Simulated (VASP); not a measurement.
# Gd3InN (Pm-3m) in VASP: single point with r2SCAN+U

Aim: the single point of Gd3InN with r2SCAN+U.

Program: VASP 6.6.1. These are calculated values, not measurements. Logs are shortened: lines on timing, memory, paths and dates and some standing lists are left out, and cuts for length are marked.

## Step 1: The cell of the first run

The structure is cubic, space group Pm-3m (No. 221). The conventional cell has a = 4.906 Å, b = 4.906 Å, c = 4.906 Å, α = 90.00°, β = 90.00°, γ = 90.00°. Gd (site symmetry 4/mmm) has 2 N at 2.45 Å within 3.2 Å. N (site symmetry m-3m) has 6 Gd at 2.45 Å within 3.2 Å. In (site symmetry m-3m) has 12 Gd at 3.47 Å and 8 N at 4.25 Å within 4.6 Å.

## Step 2: Single point, r2SCAN+U, collinear spin

The input, POSCAR:

```
Gd3InN
1.0
    4.9060264400      0.0000000000      0.0000000000
    0.0000000000      4.9060264400      0.0000000000
    0.0000000000      0.0000000000      4.9060264400
Gd N In
3 1 1
Direct
    0.5000000000      0.5000000000      0.0000000000
    0.0000000000      0.5000000000      0.5000000000
    0.5000000000      0.0000000000      0.5000000000
    0.5000000000      0.5000000000      0.5000000000
    0.0000000000      0.0000000000      0.0000000000
```

The input, INCAR.step1:

```
  ALGO = Normal
  EDIFF = 1E-4
  ENCUT = 520
  GGA = PE
  ISMEAR = 1
  ISPIN = 2
  LASPH = T
  LCHARG = F
  LDAU = T
  LDAUJ = 0 0 0
  LDAUL = 3 -1 -1
  LDAUTYPE = 2
  LDAUU = 3.8 0 0
  LMAXMIX = 6
  LREAL = F
  LWAVE = T
  MAGMOM = 7.75 7.75 7.75 -0.22 -0.23
  NBANDS = 48
  NELM = 150
  PREC = Accurate
  SIGMA = 0.2502
```

The input, INCAR.step2:

```
  ALGO = Normal
  EDIFF = 1E-6
  ENCUT = 520
  ISIF = 2
  ISMEAR = 1
  ISPIN = 2
  ISTART = 1
  LASPH = T
  LCHARG = F
  LDAU = T
  LDAUJ = 0 0 0
  LDAUL = 3 -1 -1
  LDAUPRINT = 1
  LDAUTYPE = 2
  LDAUU = 3.8 0 0
  LMAXMIX = 6
  LMIXTAU = T
  LORBIT = 11
  LREAL = F
  LWAVE = F
  MAGMOM = 7.75 7.75 7.75 -0.22 -0.23
  METAGGA = R2SCAN
  NBANDS = 48
  NELM = 150
  PREC = Accurate
  SIGMA = 0.2502
```

The input, KPOINTS:

```
k-points
0
Gamma
  5 5 5
```

Potentials or basis: VASP PAW PBE potentials, release 64 (Gd, N, In_d).

Command:

```console
cat potpaw_PBE.64/Gd/POTCAR potpaw_PBE.64/N/POTCAR potpaw_PBE.64/In_d/POTCAR > POTCAR
cp INCAR.step1 INCAR
mpirun -np 1 vasp_std > vasp.out
cp INCAR.step2 INCAR
mpirun -np 1 vasp_std > vasp.out
```

OUTCAR:

```text
EDIFF = 1E-6
   ENCUT = 520
   ISIF = 2
   ISMEAR = 1
   ISPIN = 2
   ISTART = 1
   LASPH = T
   LORBIT = 11
   LREAL = F
   METAGGA = R2SCAN
   NELM = 150
   PREC = Accurate

 ion  position               nearest neighbor table
   1  0.500  0.500  0.000-   4 2.45   4 2.45   2 3.47   5 3.47   2 3.47   3 3.47   3 3.47   3 3.47
                             5 3.47   3 3.47   2 3.47   5 3.47   2 3.47   5 3.47
   2  0.000  0.500  0.500-   4 2.45   4 2.45   1 3.47   5 3.47   1 3.47   5 3.47   3 3.47   5 3.47
                             5 3.47   1 3.47   3 3.47   3 3.47   1 3.47   3 3.47
   3  0.500  0.000  0.500-   4 2.45   4 2.45   1 3.47   5 3.47   1 3.47   5 3.47   1 3.47   2 3.47
                             2 3.47   1 3.47   2 3.47   5 3.47   5 3.47   2 3.47
   4  0.500  0.500  0.500-   1 2.45   2 2.45   3 2.45   1 2.45   3 2.45   2 2.45
   5  0.000  0.000  0.000-   1 3.47   2 3.47   3 3.47   2 3.47   3 3.47   1 3.47   2 3.47   2 3.47
                             1 3.47   3 3.47   3 3.47   1 3.47

  LATTYP: Found a simple cubic cell.
 ALAT       =     4.9060264400

  Lattice vectors:

 A1 = (   4.9060264400,   0.0000000000,   0.0000000000)
 A2 = (   0.0000000000,   4.9060264400,   0.0000000000)
 A3 = (   0.0000000000,   0.0000000000,   4.9060264400)

Analysis of symmetry for initial positions (statically):
=====================================================================
 Subroutine PRICEL returns:
 Original cell was already a primitive cell.

 Routine SETGRP: Setting up the symmetry group for a
 simple cubic supercell.

 Subroutine GETGRP returns: Found 48 space group operations
 (whereof 48 operations were pure point group operations)
 out of a pool of 48 trial point group operations.

The static configuration has the point symmetry O_h .

Analysis of symmetry for dynamics (positions and initial velocities):
=====================================================================
 Subroutine PRICEL returns:
 Original cell was already a primitive cell.

 Routine SETGRP: Setting up the symmetry group for a
 simple cubic supercell.

 Subroutine GETGRP returns: Found 48 space group operations
 (whereof 48 operations were pure point group operations)
 out of a pool of 48 trial point group operations.

The dynamic configuration has the point symmetry O_h .

Analysis of structural, dynamic, and magnetic symmetry:
=====================================================================
 Subroutine PRICEL returns:
 Original cell was already a primitive cell.

 Routine SETGRP: Setting up the symmetry group for a
 simple cubic supercell.

 Subroutine GETGRP returns: Found 48 space group operations
 (whereof 48 operations were pure point group operations)
 out of a pool of 48 trial point group operations.

The overall configuration has the point symmetry O_h .

 Subroutine INISYM returns: Found 48 space group operations
 (whereof 48 operations are pure point group operations),
 and found     1 'primitive' translations

----------------------------------------------------------------------------------------
[... 117 lines left out ...]
   LEPSILON=     F    determine dielectric tensor
   LRPA    =     F    only Hartree local field effects (RPA)
 spin polarized calculation
 Methfessel and Paxton  Order N= 1 SIGMA  =   0.25
  energy-cutoff  :      520.00
  volume of cell :      118.08
 maximum number of plane-waves:      3191
   NGX = 19   NGY = 19   NGZ = 19

atom =   1  type =  1  l = 3

 onsite density matrix

spin component  1
[... 103 lines left out ...]
  o =  0.0002  v =  0.0000  0.0000  0.0000  0.0000  0.0000  0.0000  0.0000 -0.6124 -0.0000  0.7906 -0.0000  0.0000  0.0000  0.0000      0.0000  0.0000  0.0000  0.0000  0.0000  0.0000  0.0000  0.0000  0.0000  0.0000  0.0000  0.0000  0.0000  0.0000
  o =  0.0017  v =  0.0000  0.0000  0.0000  0.0000  0.0000  0.0000  0.0000 -0.0000  0.0000  0.0000 -0.0000 -0.9793  0.0000  0.2026      0.0000  0.0000  0.0000  0.0000  0.0000  0.0000  0.0000  0.0000  0.0000  0.0000  0.0000  0.0000  0.0000  0.0000
  o =  0.0017  v =  0.0000  0.0000  0.0000  0.0000  0.0000  0.0000  0.0000 -0.0000  0.0000  0.0000  0.7598 -0.0001 -0.6501  0.0000      0.0000  0.0000  0.0000  0.0000  0.0000  0.0000  0.0000  0.0000  0.0000  0.0000  0.0000  0.0000  0.0000  0.0000
  o =  0.0018  v =  0.0000  0.0000  0.0000  0.0000  0.0000  0.0000  0.0000 -0.0000  1.0000  0.0000 -0.0000  0.0000  0.0000 -0.0000      0.0000  0.0000  0.0000  0.0000  0.0000  0.0000  0.0000  0.0000  0.0000  0.0000  0.0000  0.0000  0.0000  0.0000
  o =  0.0045  v =  0.0000  0.0000  0.0000  0.0000  0.0000  0.0000  0.0000 -0.0000  0.0000  0.0000 -0.6501  0.0005 -0.7598  0.0022      0.0000  0.0000  0.0000  0.0000  0.0000  0.0000  0.0000  0.0000  0.0000  0.0000  0.0000  0.0000  0.0000  0.0000
  o =  0.0045  v =  0.0000  0.0000  0.0000  0.0000  0.0000  0.0000  0.0000  0.0000 -0.0000 -0.0000  0.0015  0.2026  0.0017  0.9793      0.0000  0.0000  0.0000  0.0000  0.0000  0.0000  0.0000  0.0000  0.0000  0.0000  0.0000  0.0000  0.0000  0.0000
  o =  0.0105  v =  0.0000  0.0000  0.0000  0.0000  0.0000  0.0000  0.0000 -0.7906 -0.0000 -0.6124  0.0000 -0.0000  0.0000  0.0000      0.0000  0.0000  0.0000  0.0000  0.0000  0.0000  0.0000  0.0000  0.0000  0.0000  0.0000  0.0000  0.0000  0.0000
  o =  0.9890  v =  0.6124  0.0000 -0.7906  0.0000  0.0000  0.0000  0.0000  0.0000  0.0000  0.0000  0.0000  0.0000  0.0000  0.0000      0.0000  0.0000  0.0000  0.0000  0.0000  0.0000  0.0000  0.0000  0.0000  0.0000  0.0000  0.0000  0.0000  0.0000
  o =  0.9898  v =  0.0000 -0.0000 -0.0000  0.5801  0.0025 -0.8146  0.0001  0.0000  0.0000  0.0000  0.0000  0.0000  0.0000  0.0000      0.0000  0.0000  0.0000  0.0000  0.0000  0.0000  0.0000  0.0000  0.0000  0.0000  0.0000  0.0000  0.0000  0.0000
  o =  0.9898  v =  0.0000 -0.0000 -0.0000  0.0015 -0.9992 -0.0021 -0.0402  0.0000  0.0000  0.0000  0.0000  0.0000  0.0000  0.0000      0.0000  0.0000  0.0000  0.0000  0.0000  0.0000  0.0000  0.0000  0.0000  0.0000  0.0000  0.0000  0.0000  0.0000
  o =  0.9899  v =  0.0000 -1.0000 -0.0000  0.0000  0.0000  0.0000  0.0000  0.0000  0.0000  0.0000  0.0000  0.0000  0.0000  0.0000      0.0000  0.0000  0.0000  0.0000  0.0000  0.0000  0.0000  0.0000  0.0000  0.0000  0.0000  0.0000  0.0000  0.0000
  o =  0.9912  v = -0.7906 -0.0000 -0.6124 -0.0000 -0.0000 -0.0000  0.0000  0.0000  0.0000  0.0000  0.0000  0.0000  0.0000  0.0000      0.0000  0.0000  0.0000  0.0000  0.0000  0.0000  0.0000  0.0000  0.0000  0.0000  0.0000  0.0000  0.0000  0.0000
  o =  0.9916  v = -0.0000  0.0000  0.0000  0.8145 -0.0007  0.5800  0.0173  0.0000  0.0000  0.0000  0.0000  0.0000  0.0000  0.0000      0.0000  0.0000  0.0000  0.0000  0.0000  0.0000  0.0000  0.0000  0.0000  0.0000  0.0000  0.0000  0.0000  0.0000
  o =  0.9916  v =  0.0000 -0.0000 -0.0000  0.0141  0.0402  0.0100 -0.9990  0.0000  0.0000  0.0000  0.0000  0.0000  0.0000  0.0000      0.0000  0.0000  0.0000  0.0000  0.0000  0.0000  0.0000  0.0000  0.0000  0.0000  0.0000  0.0000  0.0000  0.0000

 number of electron      72.0000001 magnetization      21.9190928

 Free energy of the ion-electron system (eV)
  ---------------------------------------------------
  ext. energy  EPLUGINS =         0.00000000
  ---------------------------------------------------
  free energy    TOTEN  =      -159.80854493 eV

  energy without entropy =     -159.80103658  energy(sigma->0) =     -159.80604214

 E-fermi :   4.8296     XC(G=0): -11.3561

 val. band max:        4.7814724661   @ k =   0.2000   0.0000   0.0000
 cond. band min:       4.8339975290   @ k =   0.0000   0.0000   0.0000
 fundamental gap:      0.0525250629
 Fermi energy:         4.8295599254

 spin component 1

 k-point     1 :       0.0000    0.0000    0.0000
  band No.  band energies     occupation
      1     -42.4678      1.00000
      2     -42.3620      1.00000
      3     -42.3620      1.00000
      4     -19.4930      1.00000
      5     -19.4930      1.00000
      6     -19.4930      1.00000
[... 499 lines left out ...]
     47       5.4101     -0.00249
     48       5.4101     -0.00249
 Fermi energy:         4.8295599254

 spin component 2

 k-point     1 :       0.0000    0.0000    0.0000
  band No.  band energies     occupation
      1     -38.6349      1.00000
      2     -38.4955      1.00000
      3     -38.4955      1.00000
      4     -16.8994      1.00000
      5     -16.8994      1.00000
      6     -16.8994      1.00000
[... 499 lines left out ...]
     47       8.3970     -0.00000
     48       8.3972     -0.00000

------------------------ aborting loop because EDIFF is reached ----------------------------------------

  FORCE on cell =-STRESS in cart. coord.  units (eV):
  Direction    XX          YY          ZZ          XY          YZ          ZX
  --------------------------------------------------------------------------------------
  -------------------------------------------------------------------------------------
  Total       -0.6900047     -0.6900047     -0.6900047     -0.0000000     -0.0000000     -0.0000000
  in kB       -9.3620936     -9.3620936     -9.3620936     -0.0000000     -0.0000000     -0.0000000
  external PRESSURE =      -9.3620936 kB  Pullay stress =       0.0000000 kB

 VOLUME and BASIS-vectors are now :
 -----------------------------------------------------------------------------
  energy-cutoff  :      520.00
  volume of cell :      118.08
      direct lattice vectors                 reciprocal lattice vectors
     4.906026440  0.000000000  0.000000000     0.203830944  0.000000000  0.000000000
     0.000000000  4.906026440  0.000000000     0.000000000  0.203830944  0.000000000
     0.000000000  0.000000000  4.906026440     0.000000000  0.000000000  0.203830944

 POSITION                                       TOTAL-FORCE (eV/Angst)
 -----------------------------------------------------------------------------------
      2.45301      2.45301      0.00000         0.000000      0.000000      0.000000
      0.00000      2.45301      2.45301         0.000000      0.000000      0.000000
      2.45301      0.00000      2.45301         0.000000      0.000000      0.000000
      2.45301      2.45301      2.45301         0.000000      0.000000      0.000000
      0.00000      0.00000      0.00000         0.000000      0.000000      0.000000
 -----------------------------------------------------------------------------------
    total drift:                                0.000000      0.000000      0.000000

  FREE ENERGIE OF THE ION-ELECTRON SYSTEM (eV)
  ---------------------------------------------------
  free  energy   TOTEN  =      -159.8085449258 eV

  energy  without entropy=     -159.8010365815  energy(sigma->0) =     -159.80604214

 total charge

# of ion       s       p       d       f       tot
--------------------------------------------------
    1        2.044   5.646   0.577   6.952  15.218
    2        2.044   5.646   0.577   6.952  15.218
    3        2.044   5.646   0.577   6.952  15.218
    4        1.258   2.426   0.000   0.000   3.684
    5        0.849   0.888   9.797   0.000  11.534
--------------------------------------------------
tot          8.238  20.251  11.528  20.855  60.871

 magnetization (x)

# of ion       s       p       d       f       tot
--------------------------------------------------
    1       -0.005  -0.130   0.188   6.903   6.956
    2       -0.005  -0.130   0.188   6.903   6.956
    3       -0.005  -0.130   0.188   6.903   6.956
    4       -0.015  -0.162   0.000   0.000  -0.178
    5       -0.037  -0.138   0.017   0.000  -0.158
--------------------------------------------------
tot         -0.068  -0.691   0.581  20.709  20.532
```

It took 29 min on 1 thread of Intel Xeon Platinum 8175M at 2.50GHz (Skylake/Cascade Lake), shared host; peak memory 0.33 GiB.

What came out:

| Property | Result |
| --- | --- |
| Free energy | -159.8085 eV |
| Pressure | -0.9 GPa |
| Net moment | 21.92 μB per cell |
| Site moments | Gd +6.96; N -0.18; In -0.16 μB |
| Valence electrons inside the program's atomic spheres | Gd 15.22; N 3.68; In 11.53 |

Eigenvalues of the final occupation matrices:
| site | spin | trace | eigenvalues |
| --- | --- | --- | --- |
| site 1 f | 1 | 6.93 | 0.99 0.99 0.99 0.99 0.99 0.99 0.99 |
| site 1 f | 2 | 0.02 | 0.00 0.00 0.00 0.00 0.00 0.00 0.01 |
| site 2 f | 1 | 6.93 | 0.99 0.99 0.99 0.99 0.99 0.99 0.99 |
| site 2 f | 2 | 0.02 | 0.00 0.00 0.00 0.00 0.00 0.00 0.01 |
| site 3 f | 1 | 6.93 | 0.99 0.99 0.99 0.99 0.99 0.99 0.99 |
| site 3 f | 2 | 0.02 | 0.00 0.00 0.00 0.00 0.00 0.00 0.01 |

Caveat: the highest band isn't always empty, so the run may have too few bands; the PAW data sets were made with another functional, which shifts forces and pressure a little; spin-orbit coupling is left out, which moves the levels of the heavy elements.

A second look at the settings:

The output of the VASP run above holds a warning:

```
Your highest band is occupied at some k-points! Unless you are
performing a calculation for an insulator or semiconductor, without
unoccupied bands, you have included TOO FEW BANDS!! Please increase
the parameter NBANDS in file INCAR to ensure that the highest band
is unoccupied at all k-points. It is always recommended to include
a few unoccupied bands to accelerate the convergence of
molecular-dynamics runs (even for insulators or semiconductors),
since the presence of unoccupied bands improves wavefunction
prediction and helps to suppress 'band-crossings'.
```

With 48 bands the highest one wasn't always empty. A run without an empty band can't tell whether further states should be occupied, and if they should, its results are off.

The run was repeated with this line in the INCAR, and nothing else changed:

```
NBANDS = 68
```

The warning no longer appears.

|  | first run | second run |
| --- | --- | --- |
| energy per atom, σ → 0 (eV) | -31.9612 | -31.9612 |
| pressure (GPa) | -0.94 | -0.93 |
| size of the cell's net moment (μB) | 21.92 | 21.92 |

Here the values hardly move, which could only be known by checking.

Both runs used VASP 6.6.1, the later one in a build with local bug fixes. The second took 19 min on one core of an Intel Xeon Platinum 8375C, on a shared host.
